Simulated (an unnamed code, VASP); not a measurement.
**PtSe2 in two plane-wave programs**

Aim: how closely do two programs agree when they are given the same cell, functional and k mesh? The cell is taken from a series of runs on this material, whose earlier steps may have relaxed, scaled, displaced or heated it; both programs get it as it stands.

Program: the unnamed code. Level of theory: plane waves, with VASP 6.6.1 beside it; G0W0 gap at LDA. Results are calculated unless marked as measured.

### Step 1. Set-up

The cell holds 3 atoms: 1 Pt and 2 Se. Its edges and angles: a = 3.675 Å, b = 3.675 Å, c = 28.400 Å, α = 90.0°, β = 90.0°, γ = 120.0°. Vacuum lies along c.

Coordinates:

```
Pt Se
1.0
     3.67549    0.00000    0.00000
    -1.83775    3.18307    0.00000
     0.00000    0.00000   28.40000
Pt Se
1 2
Direct
  0.00000 0.00000 0.50000
  0.33333 0.66667 0.54537
  0.66667 0.33333 0.45463
```

### Step 2. VASP: G0W0 gap, LDA

Quasiparticle shifts depend on high empty states and on the cores, so they are the hardest test of two PAW sets.

Lines of VASP's logs that name or quote its potential files are left out.

The run reads the wave functions of an earlier VASP run, which isn't shown here.

INCAR

```
SYSTEM = PtSe2
PREC = Accurate
ENCUT = 340
ISMEAR = 0
SIGMA = 0.01
LREAL = .FALSE.
GGA = CA
NBANDS = 192
LASPH = .TRUE.
ALGO = EVGW0
NELMGW = 1
ENCUTGW = 38
NOMEGA = 64
PRECFOCK = Fast
NBANDSGW = 24
LWAVE = .FALSE.
LCHARG = .FALSE.
```

POSCAR

```
PtSe2
1.0
    3.6754923933      0.0000000000      0.0000000000
   -1.8377461967      3.1830697840      0.0000000000
    0.0000000000      0.0000000000     28.4000000000
Pt Se
1 2
Direct
    0.0000000000      0.0000000000      0.5000000000
    0.3333333333      0.6666666667      0.5453674991
    0.6666666667      0.3333333333      0.4546325009
```

KPOINTS

```
Automatic mesh
0
Gamma
6 6 1
0 0 0
```

PAW data sets: Pt_sv_GW and Se_GW (LDA family, release 64).

Command:

```console
mpirun -np 8 vasp_std
```

Numbers of over 12 decimals in the logs are rounded to 6 here.

The log of the run:

```text
[banner, memory and clock lines left out]
running    8 mpi-ranks, on    1 nodes
 distrk:  each k-point on    8 cores,    1 groups
 distr:  one band on    1 cores,    8 groups

 POSCAR found type information on POSCAR PtSe
 POSCAR found :  2 types and       3 ions
|                                                                             |
|           W    W    AA    RRRRR   N    N  II  N    N   GGGG   !!!           |
|           W    W   A  A   R    R  NN   N  II  NN   N  G    G  !!!           |
|           W    W  A    A  R    R  N N  N  II  N N  N  G       !!!           |
|           W WW W  AAAAAA  RRRRR   N  N N  II  N  N N  G  GGG   !            |
|           WW  WW  A    A  R   R   N   NN  II  N   NN  G    G                |
|           W    W  A    A  R    R  N    N  II  N    N   GGGG   !!!           |
|                                                                             |
|     For optimal performance we recommend to set                             |
|       NCORE = 2 up to number-of-cores-per-socket                            |
|     NCORE specifies how many cores store one orbital (NPAR=cpu/NCORE).      |
|     This setting can greatly improve the performance of VASP for DFT.       |
|     The default, NCORE=1 might be grossly inefficient on modern             |
|     multi-core architectures or massively parallel machines. Do your [...]  |
|     Unfortunately you need to use the default for GW and RPA                |
|     calculations (for HF NCORE is supported but not extensively tested      |
|     yet).                                                                   |
|                                                                             |

|                                                                             |
|           W    W    AA    RRRRR   N    N  II  N    N   GGGG   !!!           |
|           W    W   A  A   R    R  NN   N  II  NN   N  G    G  !!!           |
|           W    W  A    A  R    R  N N  N  II  N N  N  G       !!!           |
|           W WW W  AAAAAA  RRRRR   N  N N  II  N  N N  G  GGG   !            |
|           WW  WW  A    A  R   R   N   NN  II  N   NN  G    G                |
|           W    W  A    A  R    R  N    N  II  N    N   GGGG   !!!           |
|                                                                             |
|     The default for ENCUTGWSOFT is different in this version of VASP.       |
|     please manually set ENCUTGWSOFT =38 in the INCAR file.                  |
|                                                                             |

 LDA part: xc-table for (Slater(with rela. corr.)+CA(PZ))
 , standard interpolation
 found WAVECAR, reading the header
 POSCAR, INCAR and KPOINTS ok, starting setup
 FFT: planning ... GRIDC
 FFT: planning ... GRID_SOFT
 FFT: planning ... GRID
 reading WAVECAR
 the WAVECAR file was read successfully
 initial charge from wavefunction

 The Fermi energy was updated, please check that it is located mid-gap
 values below the HOMO (VB) or above the LUMO (CB) will cause erroneous energies
 E-fermi :  -3.0450

 calculate exact exchange contribution
 the WAVEDER file was read successfully
|                                                                             |
|           W    W    AA    RRRRR   N    N  II  N    N   GGGG   !!!           |
|           W    W   A  A   R    R  NN   N  II  NN   N  G    G  !!!           |
|           W    W  A    A  R    R  N N  N  II  N N  N  G       !!!           |
|           W WW W  AAAAAA  RRRRR   N  N N  II  N  N N  G  GGG   !            |
|           WW  WW  A    A  R   R   N   NN  II  N   NN  G    G                |
|           W    W  A    A  R    R  N    N  II  N    N   GGGG   !!!           |
|                                                                             |
|     Automatic setting of frequency mesh for GW failed. Frequency mesh       |
|     properly not suitable for determining QP energies. Consider             |
|     increasing number of kpoints.                                           |
|                                                                             |

energies w=
    0.000    0.000    1.024    0.000    2.045    0.000    3.063    0.000
    4.075    0.000    5.079    0.000    6.074    0.000    7.058    0.000
    8.032    0.000    8.993    0.000    9.942    0.000   10.879    0.000
   11.803    0.000   12.716    0.000   13.617    0.000   14.508    0.000
   15.389    0.000   16.261    0.000   17.126    0.000   17.985    0.000
   18.839    0.000   19.690    0.000   20.539    0.000   21.387    0.000
   22.237    0.000   23.091    0.000   23.950    0.000   24.816    0.000
   25.691    0.000   26.578    0.000   27.479    0.000   28.397    0.000
   29.334    0.000   30.294    0.000   31.280    0.000   32.295    0.000
   33.345    0.000   34.432    0.000   35.563    0.000   36.742    0.000
   37.977    0.000   39.275    0.000   40.644    0.000   42.093    0.000
   43.633    0.000   45.279    0.000   47.043    0.000   48.945    0.000
   51.006    0.000   53.250    0.000   55.708    0.000   58.418    0.000
   61.424    0.000   64.785    0.000   68.571    0.000   72.874    0.000
   77.812    0.000   83.543    0.000   90.277    0.000   98.305    0.000
  108.040    0.000  120.088    0.000  135.378    0.000  155.401    0.000
 responsefunction array rank=     192
 LDA part: xc-table for (Slater(with rela. corr.)+CA(PZ))
 , standard interpolation

 allocating   8 responsefunctions rank=   192
 shmem allocating  64 responsefunctions rank=   192
 response function shared by NCSHMEM nodes    1
 Doing            8  frequencies on each core in blocks of           64
NQ=   1    0.0000    0.0000    0.0000,
|.........|.........|.........|.........|.........|.........|.........|.........
 performed        255000 updates of chi_q(r,r)
 total number of BLAS operations         57.04 Gflops
NQ=   2    0.1667   -0.0000    0.0000,
|.........|.........|.........|.........|.........|.........|.........|.........
 performed        722000 updates of chi_q(r,r)
 total number of BLAS operations        161.38 Gflops
NQ=   3    0.3333    0.0000    0.0000,
|.........|.........|.........|.........|.........|.........|.........|.........
 performed       1189000 updates of chi_q(r,r)
 total number of BLAS operations        273.35 Gflops
NQ=   4    0.5000   -0.0000    0.0000,
|.........|.........|.........|.........|.........|.........|.........|.........
 performed       1536000 updates of chi_q(r,r)
 total number of BLAS operations        373.80 Gflops
NQ=   5    0.1667    0.1667    0.0000,
|.........|.........|.........|.........|.........|.........|.........|.........
 performed       2003000 updates of chi_q(r,r)
 total number of BLAS operations        479.39 Gflops
NQ=   6    0.3333    0.1667    0.0000,
|.........|.........|.........|.........|.........|.........|.........|.........
 performed       2525000 updates of chi_q(r,r)
 total number of BLAS operations        614.94 Gflops
NQ=   7    0.3333    0.3333    0.0000,
|.........|.........|.........|.........|.........|.........|.........|.........
 performed       2826000 updates of chi_q(r,r)
 total number of BLAS operations        703.93 Gflops
 resolving degeneracies of screened two electron integrals

 calculate QP shifts <psi_nk| G(iteration)W_0 |psi_nk>: iteration 1
 entering main loop
```

OUTCAR, selected parts (step 2):

```text
ion  position               nearest neighbor table
   1  0.000  0.000  0.500-   2 2.48   3 2.48   3 2.48   2 2.48   3 2.48   2 2.48
   2  0.333  0.667  0.545-   1 2.48   1 2.48   1 2.48
   3  0.667  0.333  0.455-   1 2.48   1 2.48   1 2.48

  LATTYP: Found a hexagonal cell.
 ALAT       =     3.6754923933
 C/A-ratio  =     7.7268558770

 Subroutine GETGRP returns: Found 12 space group operations
 (whereof 12 operations were pure point group operations)

The static configuration has the point symmetry D_3d.

 Found      7 irreducible k-points:

   k-points           NKPTS =      7   k-points in BZ     NKDIM =     36   number of bands    NBANDS=    192

   dimension x,y,z NGX =    24 NGY =   24 NGZ =  180
   dimension x,y,z NGXF=    48 NGYF=   48 NGZF=  360

   ENCUT  =  340.0 eV  24.99 Ry    5.00 a.u.   5.53  5.53 42.70*2*pi/ulx,y,z

   NELECT =      30.0000    total number of electrons

  energy-cutoff  :      340.00
  volume of cell :      332.26
      direct lattice vectors                 reciprocal lattice vectors
     3.675492393  0.000000000  0.000000000     0.272072390  0.157081068  0.000000000
    -1.837746197  3.183069784  0.000000000     0.000000000  0.314162135  0.000000000
     0.000000000  0.000000000 28.400000000     0.000000000  0.000000000  0.035211268

 k-points in reciprocal lattice and weights: Automatic mesh
   0.00000000  0.00000000  0.00000000       0.028
   0.16666667 -0.00000000  0.00000000       0.167
   0.33333333  0.00000000  0.00000000       0.167
   0.50000000 -0.00000000  0.00000000       0.083
   0.16666667  0.16666667  0.00000000       0.167
   0.33333333  0.16666667  0.00000000       0.333
   0.33333333  0.33333333  0.00000000       0.056

 E-fermi :  -3.0450

 QP shifts <psi_nk| G(iteration)W_0 |psi_nk>: iteration 1
 for sc-GW calculations column KS-energies equals QP-energies in previous step
 and V_xc(KS)=  KS-energies - (<T + V_ion + V_H > + <T+V_H+V_ion>^1  + <V_x>^1)
 k-point   1 :       0.0000    0.0000    0.0000
  band No.  KS-energies  QP-energies   sigma(KS)   V_xc(KS)     V^pw_x(r,r')   Z            occupation Imag(sigma)
    ...
     12      -5.1207      -5.4645     -17.3419     -16.8973     -20.5813       0.7732       2.0000       0.4821
     13      -4.5666      -4.8932     -11.6461     -11.2347     -13.0108       0.7937       2.0000       0.3235
     14      -3.8739      -3.9271     -13.1323     -13.0654     -14.4000       0.7944       2.0000       0.2329
     15      -3.8739      -3.9271     -13.1323     -13.0654     -14.4000       0.7944       2.0000       0.2329
     16      -0.7490       0.8990     -13.8157     -15.8600     -12.0157       0.8061       0.0000      -0.3311
     17      -0.7490       0.8990     -13.8157     -15.8600     -12.0157       0.8061       0.0000      -0.3311
     18       0.7438       1.7169      -5.4841      -6.6090      -3.1260       0.8651       0.0000      -0.2916
     19       1.3699       2.2901      -6.2051      -7.2748      -3.6808       0.8602       0.0000      -0.2928
    ...

 k-point   2 :       0.1667   -0.0000    0.0000
  band No.  KS-energies  QP-energies   sigma(KS)   V_xc(KS)     V^pw_x(r,r')   Z            occupation Imag(sigma)
    ...
     12      -5.8807      -6.1877     -16.6599     -16.2642     -19.7931       0.7759       2.0000       0.5060
     13      -4.1363      -4.3972     -13.7553     -13.4249     -15.4955       0.7899       2.0000       0.2991
     14      -4.0549      -4.2773     -14.1094     -13.8274     -15.9109       0.7886       2.0000       0.2892
     15      -3.9500      -4.0514     -14.2279     -14.0999     -15.8726       0.7924       2.0000       0.2596
     16      -2.2161      -0.7922     -13.1792     -14.9381     -11.6840       0.8096       0.0000      -0.2057
     17      -1.1069       0.5074     -13.4510     -15.4573     -11.5967       0.8047       0.0000      -0.3103
     18       1.6126       2.2510      -3.9450      -4.6672      -2.0005       0.8840       0.0000      -0.2768
     19       1.9455       2.2375      -2.7365      -3.0599      -1.1325       0.9029       0.0000      -0.2377
    ...

 k-point   3 :       0.3333    0.0000    0.0000
  band No.  KS-energies  QP-energies   sigma(KS)   V_xc(KS)     V^pw_x(r,r')   Z            occupation Imag(sigma)
    ...
     12      -6.2698      -6.6229     -17.5844     -17.1267     -21.0936       0.7713       2.0000       0.5436
     13      -5.3158      -5.5719     -16.4645     -16.1363     -19.0495       0.7805       2.0000       0.3956
     14      -4.7789      -4.9942     -15.2866     -15.0137     -17.5373       0.7889       2.0000       0.3375
     15      -4.4656      -4.7499     -14.5419     -14.1794     -16.6179       0.7844       2.0000       0.3369
     16      -2.0512      -0.6187     -13.2551     -15.0333     -11.6640       0.8055       0.0000      -0.2298
     17      -1.1523       0.4644     -13.4463     -15.4603     -11.5222       0.8027       0.0000      -0.3221
     18       1.1017       2.4886      -8.6683     -10.3286      -5.7496       0.8353       0.0000      -0.3653
     19       2.7456       3.8521      -6.6635      -7.9554      -4.0199       0.8565       0.0000      -0.3773
    ...

 k-point   4 :       0.5000   -0.0000    0.0000
  band No.  KS-energies  QP-energies   sigma(KS)   V_xc(KS)     V^pw_x(r,r')   Z            occupation Imag(sigma)
    ...
     12      -6.3097      -6.6305     -19.9403     -19.5193     -23.9755       0.7619       2.0000       0.5639
     13      -5.9191      -6.2329     -18.5810     -18.1736     -22.2422       0.7701       2.0000       0.5354
     14      -5.8056      -6.0947     -13.0489     -12.6855     -15.0181       0.7956       2.0000       0.3734
     15      -5.3446      -5.7112     -12.3997     -11.9355     -14.2338       0.7897       2.0000       0.3873
     16      -1.3693       0.2185     -13.9274     -15.9048     -11.9626       0.8030       0.0000      -0.3215
     17      -1.0272       0.6055     -13.6232     -15.6516     -11.6648       0.8049       0.0000      -0.3404
     18       0.8528       2.2976      -9.5477     -11.2950      -6.6899       0.8269       0.0000      -0.3563
     19       2.1928       3.4725      -7.5651      -9.0892      -4.3732       0.8397       0.0000      -0.4001
    ...

[... 3 further parts left out ...]
```

### Going back to the frequency grid

Before these numbers are used, one warning in the log of VASP's run of step 2 needs an answer:

```text
 -----------------------------------------------------------------------------
|                                                                             |
|           W    W    AA    RRRRR   N    N  II  N    N   GGGG   !!!           |
|           W    W   A  A   R    R  NN   N  II  NN   N  G    G  !!!           |
|           W    W  A    A  R    R  N N  N  II  N N  N  G       !!!           |
|           W WW W  AAAAAA  RRRRR   N  N N  II  N  N N  G  GGG   !            |
|           WW  WW  A    A  R   R   N   NN  II  N   NN  G    G                |
|           W    W  A    A  R    R  N    N  II  N    N   GGGG   !!!           |
|                                                                             |
|     Automatic setting of frequency mesh for GW failed. Frequency mesh       |
|     properly not suitable for determining QP energies. Consider             |
|     increasing number of kpoints.                                           |
|                                                                             |
 -----------------------------------------------------------------------------
```

The input set NOMEGA = 64 and nothing else about the grid, which reaches 155 eV with a spacing of 0.94 eV near 10 eV. Its first step, 1.02 eV, is too large beside a starting gap of 1.66 eV. The warning suggests more k points, but the grid itself can be refined on the same mesh. A coarse grid also brings a wide broadening, because the default CSHIFT goes as OMEGAMAX/NOMEGA, and that shifts the quasiparticle levels.

The cure is more frequencies, with the end of the grid's dense part (OMEGAMAX) set by hand. CSHIFT is fixed as well, or the broadening would change with every grid. After a fresh ground state and empty bands, the GW step runs with these changes:

```diff
-NOMEGA = 64
+NOMEGA = 384
+MAXMEM = 1400
+OMEGAMAX = 30
+CSHIFT = 0.2
```

MAXMEM only caps each rank's memory. Started by `mpirun -np 8 vasp_std`, it gives these band edges in OUTCAR:

```text
 k-point   1 :       0.0000    0.0000    0.0000
  band No.  KS-energies  QP-energies   sigma(KS)   V_xc(KS)     V^pw_x(r,r')   Z            occupation Imag(sigma)
    ...
     15      -3.8739      -3.7211     -12.8635     -13.0653     -14.4000       0.7567       2.0000       0.0339
    ...
 k-point   2 :       0.1667    0.0000    0.0000
  band No.  KS-energies  QP-energies   sigma(KS)   V_xc(KS)     V^pw_x(r,r')   Z            occupation Imag(sigma)
    ...
     16      -2.2161      -1.0813     -13.4439     -14.9380     -11.6840       0.7595       0.0000      -0.0382
```

The series that tests it:

| run | NOMEGA | OMEGAMAX (eV) | CSHIFT (eV) | spacing near 10 eV (eV) | grid warning | gap (eV) |
| --- | --- | --- | --- | --- | --- | --- |
| first run | 64 | default | default | 0.94 | yes | 3.135 |
| the same again | 64 | default | default | 0.94 | yes | 3.135 |
| test | 192 | 30 | 0.4 | 0.29 | no | 2.681 |
| test | 192 | 30 | 0.2 | 0.29 | no | 2.639 |
| rerun | 384 | 30 | 0.2 | 0.14 | no | 2.640 |
| test | 384 | 30 | 0.1 | 0.14 | no | 2.636 |

Doubling the grid from 192 to 384 points moves the gap by 1 meV, and the warning is gone. Halving the broadening from 0.4 to 0.2 eV moves it by 42 meV, and halving it again by 3 meV. The rerun is thus converged in the frequency integration to about 0.02 eV. The first run was on 8 MPI ranks of Intel Xeon 6975P-C (Granite Rapids), shared host. The new runs used another build of VASP 6.6.1, on 8 MPI ranks of AMD EPYC (Zen 4) in a virtual machine, shared host.

The quasiparticle gap on this mesh is 2.64 eV, not 3.13 eV: the first grid put it 0.50 eV (19 %) too high. The smallest direct gap goes from 3.26 to 2.75 eV. Anything else that rests on VASP's first quasiparticle levels still carries the first grid's error. The reruns keep the bands, response cutoff and k mesh of the first, so they say nothing about convergence in those.

[end of part 1 of 2]

[Lines on the potential files, build, host, timing and source positions are cut from VASP's logs without a mark.]

[Logs are printed without paths, hosts, clocks, repeated set-up lines and the standing remarks that a program may print on its own settings, such as how far it seeks lower states.]

[Hosts, paths, dates, database ids (printed as entryN), source tags and the programs' standing remarks are cut or masked in the printed files.]
